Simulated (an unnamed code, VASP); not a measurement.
**Te2W: VASP beside the unnamed code**

One calculation is typed for both programs; each brings its own data sets. How far apart do they land? The cell is taken from a series of runs on this material, whose earlier steps may have relaxed, scaled, displaced or heated it; both programs get it as it stands.

Method: plane waves, with VASP 6.6.1 beside it; PBEsol, in the unnamed code.

### Step 1. Starting point

The cell holds 3 atoms: 1 W and 2 Te. Cell: a = 3.390 Å, b = 3.390 Å, c = 31.000 Å, α = 90.0°, β = 90.0°, γ = 120.0°. Vacuum lies along c.

Structure file:

```xyz
3
Lattice="3.3904 0.0000 0.0000 -1.6952 2.9362 0.0000 0.0000 0.0000 31.0000" Properties=species:S:1:pos:R:3
W     0.0000    1.9575   10.0000
Te    1.6952    0.9787   11.8551
Te    1.6952    0.9787    8.1449
```

### Step 2. VASP: zone-centre phonons, PBEsol, pair 1

Second derivatives magnify differences that forces hide, and they need a tight electronic threshold.

Lines of VASP's logs that name or quote its potential files are left out.

Input file INCAR:

```
SYSTEM = Te2W
PREC = Accurate
ENCUT = 600
EDIFF = 1E-08
NELM = 120
ISMEAR = 0
SIGMA = 0.01
LREAL = .FALSE.
ALGO = Normal
GGA = PS
NBANDS = 15
LASPH = .TRUE.
LORBIT = 11
LWAVE = .FALSE.
LCHARG = .FALSE.
ISIF = 2
LDIPOL = .TRUE.
IDIPOL = 3
DIPOL = 0.5 0.5 0.323
LVHAR = .TRUE.
IBRION = 8
GGA_COMPAT = .FALSE.
EFERMI = MIDGAP
NELMDL = -8
KPAR = 2
```

Input file POSCAR:

```
Te2W
1.0
    3.3904037455      0.0000000000      0.0000000000
   -1.6952018727      2.9361757727      0.0000000000
    0.0000000000      0.0000000000     31.0000000000
W Te
1 2
Direct
    0.3333333333      0.6666666667      0.3225806452
    0.6666666666      0.3333333334      0.3824216875
    0.6666666666      0.3333333334      0.2627396029
```

Input file KPOINTS:

```
Automatic mesh
0
Gamma
9 9 1
0 0 0
```

The projector-augmented-wave data sets are W and Te (PBE family, release 64).

Run with:

```sh
> mpirun -np 2 vasp_std
```

Numbers of over 12 decimals in the logs are rounded to 6 here.

Output:

```text
[banner, memory and clock lines left out]
running    2 mpi-ranks, on    1 nodes
 distrk:  each k-point on    1 cores,    2 groups
 distr:  one band on    1 cores,    1 groups

 POSCAR found type information on POSCAR W Te
 POSCAR found :  2 types and       3 ions
|                                                                             |
|               ----> ADVICE to this user running VASP <----                  |
|                                                                             |
|     You enforced a specific xc type in the INCAR file but a different       |
|     [... a line on the potential file left out ...]
|     I HOPE YOU KNOW WHAT YOU ARE DOING!                                     |
|                                                                             |

 LDA part: xc-table for (Slater+PW92), standard interpolation
 POSCAR, INCAR and KPOINTS ok, starting setup
 FFT: planning ... GRIDC
 FFT: planning ... GRID_SOFT
 FFT: planning ... GRID
 WAVECAR not read
 entering main loop
       N       E                     dE             d eps       ncg     rms          rms(c)
DAV:   1     0.126965655900E+03    0.12697E+03   -0.58498E+03   360   0.931E+02
DAV:   2    -0.754430192258E+01   -0.13451E+03   -0.12603E+03   605   0.147E+02
DAV:   3    -0.213860427029E+02   -0.13842E+02   -0.13674E+02   486   0.588E+01
DAV:   4    -0.217846955779E+02   -0.39865E+00   -0.39696E+00   512   0.129E+01
DAV:   5    -0.217962402939E+02   -0.11545E-01   -0.11544E-01   552   0.207E+00
DAV:   6    -0.217964013060E+02   -0.16101E-03   -0.16101E-03   537   0.204E-01
DAV:   7    -0.217964039222E+02   -0.26162E-05   -0.26161E-05   573   0.249E-02
DAV:   8    -0.217964039685E+02   -0.46267E-07   -0.46307E-07   508   0.274E-03    0.217E+01
DAV:   9    -0.212378899920E+02    0.55851E+00   -0.11507E+00   466   0.641E+00    0.100E+01
DAV:  10    -0.210982695270E+02    0.13962E+00   -0.95540E-01   444   0.590E+00    0.334E+00
DAV:  11    -0.210310740708E+02    0.67195E-01   -0.17494E-01   423   0.317E+00    0.108E+00
DAV:  12    -0.210288596594E+02    0.22144E-02   -0.50438E-02   465   0.127E+00    0.740E-01
DAV:  13    -0.210270196299E+02    0.18400E-02   -0.62978E-03   458   0.528E-01    0.195E-01
DAV:  14    -0.210268509140E+02    0.16872E-03   -0.14105E-03   444   0.228E-01    0.793E-02
[...]
DAV:  24    -0.210276912419E+02   -0.16166E-05   -0.45391E-08   404   0.965E-04    0.140E-03
DAV:  25    -0.210276921647E+02   -0.92276E-06   -0.78418E-09   392   0.449E-04    0.489E-04
DAV:  26    -0.210276936610E+02   -0.14964E-05   -0.27293E-08   368   0.501E-04    0.695E-04
DAV:  27    -0.210276939031E+02   -0.24204E-06   -0.40170E-10   362   0.178E-04    0.576E-04
DAV:  28    -0.210276940462E+02   -0.14311E-06    0.29030E-10   334   0.130E-04    0.192E-04
DAV:  29    -0.210276940668E+02   -0.20553E-07    0.74566E-10   355   0.660E-05    0.998E-05
DAV:  30    -0.210276941050E+02   -0.38216E-07    0.52580E-10   278   0.748E-05    0.627E-05
DAV:  31    -0.210276941090E+02   -0.40291E-08    0.87922E-10   334   0.381E-05
   1 F= -.21027694E+02 E0= -.21027694E+02  d E =0.000000E+00
 Linear response reoptimize wavefunctions to high precision
DAV:   1    -0.210276941107E+02   -0.17144E-08    0.92023E-10   299   0.151E-05
DAV:   2    -0.210276941107E+02    0.10914E-10    0.93165E-10   348   0.761E-06
 Linear response DOF=           4
 Linear response progress:
  Degree of freedom:   1/  4
       N       E                     dE             d eps       ncg     rms          rms(c)
RMM:   1    -0.118232776651E+00   -0.11823E+00   -0.98017E-02  2096   0.172E+00
RMM:   2    -0.115409121681E+00    0.28237E-02   -0.24747E-03  1882   0.272E-01    0.126E-01
RMM:   3    -0.114999848203E+00    0.40927E-03   -0.21120E-04  1900   0.795E-02    0.741E-02
RMM:   4    -0.114868412298E+00    0.13144E-03   -0.25677E-04  1869   0.924E-02    0.107E-02
RMM:   5    -0.114901270888E+00   -0.32859E-04   -0.48883E-06  2120   0.124E-02    0.344E-03
RMM:   6    -0.114909241809E+00   -0.79709E-05   -0.11271E-06  2115   0.330E-03    0.899E-04
RMM:   7    -0.114905862613E+00    0.33792E-05   -0.16461E-07  2212   0.955E-04    0.439E-04
RMM:   8    -0.114904377558E+00    0.14851E-05    0.77460E-08  2202   0.415E-04    0.119E-04
RMM:   9    -0.114904182055E+00    0.19550E-06    0.43598E-09  2275   0.134E-04    0.548E-05
RMM:  10    -0.114904223394E+00   -0.41339E-07   -0.10640E-08  2210   0.757E-05    0.201E-05
RMM:  11    -0.114904271531E+00   -0.48137E-07   -0.68784E-08  2247   0.615E-05    0.331E-06
RMM:  12    -0.114904279512E+00   -0.79809E-08   -0.13803E-08  2360   0.462E-05    0.138E-06
 first order change of Fermi-energy  -0.54032E-04
 force on displaced ion       1 direction 1 : -15.502  -0.002   0.000
 Linear response progress:
  Degree of freedom:   2/  4
       N       E                     dE             d eps       ncg     rms          rms(c)
RMM:   1    -0.175826921587E+00   -0.17583E+00   -0.15167E-01   820   0.215E+00
RMM:   2    -0.149580326205E+00    0.26247E-01   -0.90988E-03   601   0.569E-01    0.330E-01
RMM:   3    -0.145688895708E+00    0.38914E-02   -0.15276E-02   601   0.405E-01    0.143E-01
RMM:   4    -0.144337924388E+00    0.13510E-02   -0.16959E-03   582   0.158E-01    0.639E-02
RMM:   5    -0.144457734363E+00   -0.11981E-03   -0.15408E-04   593   0.595E-02    0.377E-02
RMM:   6    -0.144613645736E+00   -0.15591E-03   -0.43503E-05   598   0.324E-02    0.149E-02
RMM:   7    -0.144639314777E+00   -0.25669E-04   -0.20863E-06   611   0.748E-03    0.310E-03
RMM:   8    -0.144670002534E+00   -0.30688E-04   -0.13914E-06   619   0.443E-03    0.170E-03
RMM:   9    -0.144681473560E+00   -0.11471E-04   -0.38234E-07   626   0.218E-03    0.114E-03
RMM:  10    -0.144696984888E+00   -0.15511E-04   -0.48821E-07   619   0.220E-03    0.520E-04
RMM:  11    -0.144704971529E+00   -0.79866E-05   -0.13281E-07   623   0.127E-03    0.337E-04
RMM:  12    -0.144709940446E+00   -0.49689E-05   -0.13161E-08   657   0.138E-03    0.218E-04
RMM:  13    -0.144711377869E+00   -0.14374E-05   -0.24784E-06   669   0.537E-04    0.119E-04
RMM:  14    -0.144710914691E+00    0.46318E-06   -0.25917E-06   659   0.570E-04    0.736E-05
RMM:  15    -0.144709995269E+00    0.91942E-06    0.35758E-07   690   0.347E-04    0.326E-05
RMM:  16    -0.144709041028E+00    0.95424E-06    0.10539E-07   683   0.252E-04    0.250E-05
RMM:  17    -0.144708468304E+00    0.57272E-06    0.52858E-08   672   0.119E-04    0.183E-05
RMM:  18    -0.144708146619E+00    0.32168E-06   -0.79645E-09   664   0.755E-05    0.422E-06
RMM:  19    -0.144708017853E+00    0.12877E-06   -0.88777E-08   655   0.567E-05    0.309E-06
RMM:  20    -0.144707977361E+00    0.40492E-07   -0.39814E-08   626   0.521E-05    0.119E-06
RMM:  21    -0.144707981486E+00   -0.41243E-08   -0.66120E-08   540   0.445E-05    0.800E-07
 first order change of Fermi-energy   0.51539E-01
 force on displaced ion       1 direction 3 :  -0.000   0.000 -21.550
 Linear response progress:
  Degree of freedom:   3/  4
       N       E                     dE             d eps       ncg     rms          rms(c)
RMM:   1    -0.362159665039E-01   -0.36216E-01    0.14928E-02  2949   0.102E+00
RMM:   2    -0.356010825995E-01    0.61488E-03   -0.13366E-03  2037   0.253E-01    0.711E-02
RMM:   3    -0.356076522240E-01   -0.65696E-05   -0.71858E-05  2040   0.520E-02    0.425E-02
RMM:   4    -0.356148226459E-01   -0.71704E-05   -0.15085E-05  2094   0.218E-02    0.122E-02
RMM:   5    -0.356145622430E-01    0.26040E-06   -0.16173E-06  2216   0.650E-03    0.269E-03
RMM:   6    -0.356029209292E-01    0.11641E-04    0.55447E-08  2123   0.282E-03    0.517E-04
RMM:   7    -0.356028512474E-01    0.69682E-07    0.16572E-07  2277   0.509E-04    0.462E-04
RMM:   8    -0.356027868177E-01    0.64430E-07    0.22360E-07  2236   0.228E-04    0.478E-05
RMM:   9    -0.356026876745E-01    0.99143E-07    0.11911E-07  2309   0.952E-05    0.937E-06
RMM:  10    -0.356026645812E-01    0.23093E-07    0.88047E-08  2309   0.603E-05    0.571E-06
RMM:  11    -0.356026270193E-01    0.37562E-07    0.67486E-08  2235   0.534E-05    0.184E-06
RMM:  12    -0.356026285142E-01   -0.14949E-08    0.67344E-08  2255   0.468E-05    0.751E-07
 first order change of Fermi-energy   0.34548E-04
 force on displaced ion       2 direction 1 :  -7.363  -0.000   0.001
 Linear response progress:
  Degree of freedom:   4/  4
       N       E                     dE             d eps       ncg     rms          rms(c)
RMM:   1    -0.124342191502E+00   -0.12434E+00    0.16709E-02  1045   0.175E+00
RMM:   2    -0.893229204106E-01    0.35019E-01   -0.71149E-03   606   0.680E-01    0.318E-01
RMM:   3    -0.843740795661E-01    0.49488E-02   -0.21856E-02   674   0.495E-01    0.252E-01
RMM:   4    -0.824744969885E-01    0.18996E-02   -0.17317E-03   586   0.174E-01    0.138E-01
RMM:   5    -0.825293045002E-01   -0.54808E-04   -0.24741E-04   603   0.736E-02    0.488E-02
RMM:   6    -0.826538304762E-01   -0.12453E-03   -0.36779E-05   623   0.278E-02    0.220E-02
RMM:   7    -0.826988110411E-01   -0.44981E-04   -0.10624E-05   612   0.145E-02    0.130E-02
RMM:   8    -0.827846199084E-01   -0.85809E-04   -0.35655E-06   625   0.850E-03    0.412E-03
RMM:   9    -0.828058656236E-01   -0.21246E-04   -0.54349E-07   615   0.353E-03    0.202E-03
RMM:  10    -0.828836494049E-01   -0.77784E-04   -0.25222E-06   642   0.543E-03    0.125E-03
RMM:  11    -0.828941777621E-01   -0.10528E-04   -0.36491E-07   637   0.173E-03    0.564E-04
RMM:  12    -0.829127247878E-01   -0.18547E-04   -0.74482E-07   635   0.186E-03    0.341E-04
RMM:  13    -0.829119548363E-01    0.76995E-06   -0.10906E-06   656   0.577E-04    0.264E-04
RMM:  14    -0.829166626433E-01   -0.47078E-05   -0.14295E-06   682   0.141E-03    0.133E-04
RMM:  15    -0.829159392902E-01    0.72335E-06   -0.66672E-07   678   0.389E-04    0.780E-05
RMM:  16    -0.829143219077E-01    0.16174E-05   -0.26753E-07   704   0.515E-04    0.522E-05
RMM:  17    -0.829136250902E-01    0.69682E-06   -0.66192E-07   661   0.143E-04    0.442E-05
RMM:  18    -0.829124931612E-01    0.11319E-05    0.10005E-07   690   0.159E-04    0.129E-05
RMM:  19    -0.829121867546E-01    0.30641E-06   -0.11132E-07   671   0.805E-05    0.720E-06
RMM:  20    -0.829119387888E-01    0.24797E-06   -0.15082E-07   660   0.719E-05    0.399E-06
RMM:  21    -0.829119388929E-01   -0.10412E-09   -0.98991E-08   619   0.556E-05    0.228E-06
 first order change of Fermi-energy   0.69782E-01
 force on displaced ion       2 direction 3 :  -0.000   0.000 -15.352
 Linear response finished
```

OUTCAR, selected parts (step 2):

```text
ion  position               nearest neighbor table
   1  0.333  0.667  0.323-   2 2.70   3 2.70   2 2.70   3 2.70   2 2.70   3 2.70
   2  0.667  0.333  0.382-   1 2.70   1 2.70   1 2.70
   3  0.667  0.333  0.263-   1 2.70   1 2.70   1 2.70

  LATTYP: Found a hexagonal cell.
 ALAT       =     3.3904037455
 C/A-ratio  =     9.1434537970

 Subroutine GETGRP returns: Found 12 space group operations
 (whereof  6 operations were pure point group operations)

The static configuration has the point symmetry C_3v.
 The point group associated with its full space group is D_3h.

 Found     12 irreducible k-points:

   k-points           NKPTS =     12   k-points in BZ     NKDIM =     12   number of bands    NBANDS=     15

   dimension x,y,z NGX =    28 NGY =   28 NGZ =  250
   dimension x,y,z NGXF=    56 NGYF=   56 NGZF=  500

   ENCUT  =  600.0 eV  44.10 Ry    6.64 a.u.   6.77  6.77 61.91*2*pi/ulx,y,z

   NELECT =      18.0000    total number of electrons

 k-points in reciprocal lattice and weights: Automatic mesh
   0.00000000  0.00000000  0.00000000       0.012
   0.11111111 -0.00000000  0.00000000       0.074
   0.22222222 -0.00000000  0.00000000       0.074
   0.33333333  0.00000000  0.00000000       0.074
   0.44444444 -0.00000000  0.00000000       0.074
   0.11111111  0.11111111  0.00000000       0.074
   0.22222222  0.11111111  0.00000000       0.148
   0.33333333  0.11111111  0.00000000       0.148
   0.44444444  0.11111111  0.00000000       0.074
   0.22222222  0.22222222  0.00000000       0.074
   0.33333333  0.22222222  0.00000000       0.148
   0.33333333  0.33333333  0.00000000       0.025

 dipolmoment           0.000000      0.000000     -0.000000 electrons x Angstroem

 average (electrostatic) potential at core
       1 -46.8943       2 -95.7938       3 -95.7938

  Total        2.2696293      2.2696293     -0.1590308      0.0000000      0.0000000      0.0000000
  in kB       11.7833928     11.7833928     -0.8256512      0.0000000      0.0000000      0.0000000
  external PRESSURE =       7.5803782 kB  Pullay stress =       0.0000000 kB

  energy-cutoff  :      600.00
  volume of cell :      308.60
      direct lattice vectors                 reciprocal lattice vectors
     3.390403746  0.000000000  0.000000000     0.294950122  0.170289533  0.000000000
    -1.695201873  2.936175773  0.000000000     0.000000000  0.340579065  0.000000000
     0.000000000  0.000000000 31.000000000     0.000000000  0.000000000  0.032258065

 POSITION                                       TOTAL-FORCE (eV/Angst)
 -----------------------------------------------------------------------------------
     -0.00000      1.95745     10.00000        -0.000000      0.000000      0.000000
      1.69520      0.97873     11.85507         0.000000      0.000000     -0.041437
      1.69520      0.97873      8.14493         0.000000      0.000000      0.041437
 -----------------------------------------------------------------------------------
    total drift:                                0.000000     -0.000000     -0.000004

 Eigenvectors and eigenvalues of the dynamical matrix
 ----------------------------------------------------

   1 f  =    7.651398 THz    48.075151 2PiTHz  255.223160 cm-1    31.643625 meV
             X         Y         Z           dx          dy          dz
     -0.000000  1.957451 10.000000    -0.000000   -0.000000   -0.702361
      1.695202  0.978725 11.855072     0.000000    0.000000    0.503334
      1.695202  0.978725  8.144928     0.000000    0.000000    0.503334

   2 f  =    5.954138 THz    37.410952 2PiTHz  198.608661 cm-1    24.624325 meV
             X         Y         Z           dx          dy          dz
     -0.000000  1.957451 10.000000     0.477188    0.594622    0.000000
      1.695202  0.978725 11.855072    -0.286378   -0.356855   -0.000000
      1.695202  0.978725  8.144928    -0.286378   -0.356855    0.000000

   3 f  =    5.954138 THz    37.410952 2PiTHz  198.608661 cm-1    24.624325 meV
             X         Y         Z           dx          dy          dz
     -0.000000  1.957451 10.000000    -0.594622    0.477188    0.000000
      1.695202  0.978725 11.855072     0.356855   -0.286378    0.000000
      1.695202  0.978725  8.144928     0.356855   -0.286378    0.000000

   4 f  =    5.419427 THz    34.051266 2PiTHz  180.772638 cm-1    22.412940 meV
             X         Y         Z           dx          dy          dz
     -0.000000  1.957451 10.000000     0.000000    0.000000    0.000000
      1.695202  0.978725 11.855072    -0.000000   -0.000000    0.707107
      1.695202  0.978725  8.144928     0.000000    0.000000   -0.707107

   5 f  =    3.655136 THz    22.965896 2PiTHz  121.922207 cm-1    15.116420 meV
             X         Y         Z           dx          dy          dz
     -0.000000  1.957451 10.000000     0.000000   -0.000000    0.000000
      1.695202  0.978725 11.855072     0.442572    0.551480    0.000000
      1.695202  0.978725  8.144928    -0.442572   -0.551480    0.000000

   6 f  =    3.655136 THz    22.965896 2PiTHz  121.922207 cm-1    15.116420 meV
             X         Y         Z           dx          dy          dz
     -0.000000  1.957451 10.000000     0.000000   -0.000000   -0.000000
      1.695202  0.978725 11.855072     0.551480   -0.442572   -0.000000
      1.695202  0.978725  8.144928    -0.551480    0.442572   -0.000000

   7 f/i=    0.000177 THz     0.001110 2PiTHz    0.005891 cm-1     0.000730 meV
             X         Y         Z           dx          dy          dz
     -0.000000  1.957451 10.000000    -0.621136   -0.181400    0.000000
      1.695202  0.978725 11.855072    -0.517495   -0.151132    0.000000
      1.695202  0.978725  8.144928    -0.517495   -0.151132    0.000000

   8 f/i=    0.000177 THz     0.001110 2PiTHz    0.005891 cm-1     0.000730 meV
             X         Y         Z           dx          dy          dz
     -0.000000  1.957451 10.000000     0.181400   -0.621136    0.000000
      1.695202  0.978725 11.855072     0.151132   -0.517495    0.000000
      1.695202  0.978725  8.144928     0.151132   -0.517495    0.000000

   9 f/i=    0.677432 THz     4.256431 2PiTHz   22.596702 cm-1     2.801633 meV
             X         Y         Z           dx          dy          dz
     -0.000000  1.957451 10.000000     0.000000   -0.000000   -0.711821
      1.695202  0.978725 11.855072     0.000000   -0.000000   -0.496644
      1.695202  0.978725  8.144928     0.000000   -0.000000   -0.496644

 ELASTIC MODULI CONTR FROM IONIC RELAXATION (kBar)
 Direction    XX          YY          ZZ          XY          YZ          ZX
 --------------------------------------------------------------------------------
 XX        -102.8666    -67.7596   -215.8516     -0.0000     -0.0000     -0.0000
 YY         -67.7596   -102.8666   -215.8516     -0.0000      0.0000      0.0000
 ZZ        -215.8516   -215.8516   -546.1286     -0.0000      0.0000     -0.0000
 XY          -0.0000     -0.0000     -0.0000    -17.5535     -0.0000      0.0000
 YZ          -0.0000      0.0000      0.0000     -0.0000   -247.2660     -0.0000
 ZX          -0.0000      0.0000     -0.0000      0.0000     -0.0000   -204.9961
 --------------------------------------------------------------------------------

 vacuum level on the upper side and lower side of the slab         2.837         2.837
```

This run has no spin polarisation, so a moment on W, if there is one, isn't seen. The gap is read on the k-mesh alone, so it is an upper bound where the band edges lie off the mesh. Energies printed during the response cycles are not total energies of the cell. The PAW data sets were made with PBE, which is usual practice but a small mismatch for other functionals. The data set W keeps the semicore shell frozen, which is cheaper and a little less accurate.

### Rerun: the dipole correction in a response run

The input of VASP's phonon run in step 2 combines linear response (IBRION = 8) with the dipole correction (LDIPOL). VASP doesn't warn of that, but in this version the combination can spoil the modes that move atoms along the normal. The modes show it: a free slab can be moved in any direction at no cost, so three of them must be zero, yet only two lie within 10 cm⁻¹ of zero.

The rerun leaves the dipole correction out. Changes to INCAR:

```diff
-LDIPOL = .TRUE.
-IDIPOL = 3
-DIPOL = 0.5 0.5 0.323
-LVHAR = .TRUE.
-KPAR = 2
+KPAR = 4
```

KPAR shares the k points among the ranks. The runs side by side:

| run | LDIPOL |
| --- | --- |
| first run | on |
| rerun | off |
| finite displacements | on |

The modes in cm⁻¹, with imaginary ones negative and each column sorted, so that a row need not be the same vibration throughout:

| no. | first run | rerun | finite displacements |
| --- | --- | --- | --- |
| 1 | -22.6 | 0.0 | 0.0 |
| 2 | 0.0 | 0.0 | 0.0 |
| 3 | 0.0 | 0.0 | 0.0 |
| 4 | 121.9 | 121.9 | 121.9 |
| 5 | 121.9 | 121.9 | 121.9 |
| 6 | 180.8 | 180.7 | 180.7 |
| 7 | 198.6 | 198.6 | 198.6 |
| 8 | 198.6 | 198.6 | 198.6 |
| 9 | 255.2 | 250.2 | 250.3 |

Finite displacements (IBRION = 6) are an independent check, and do work with the dipole correction. Row by row, the rerun and that check differ by at most 0.1 cm⁻¹. The first run was on 2 MPI ranks of Intel Xeon Platinum 8481C at 2.70GHz (Sapphire Rapids), shared host. The new runs used another build of VASP 6.6.1, on 4 MPI ranks of AMD EPYC (Zen 3) in a virtual machine, shared host.

Row by row, the first run and the rerun differ most at no. 1 (-22.6 against 0.0 cm⁻¹). These values supersede the first ones. Other numbers and conclusions above still rest on the first settings, and may be off too.

(Continued in part 2 of 2.)

[Lines on the potential files, build, host, timing and source positions are cut from VASP's logs without a mark.]

[Logs are printed without paths, hosts, clocks, repeated set-up lines and the standing remarks that a program may print on its own settings, such as how far it seeks lower states.]

[Hosts, paths, dates, database ids (printed as entryN), source tags and the programs' standing remarks are cut or masked in the printed files.]

[VASP runs that did not converge can be left out without a line of their own.]
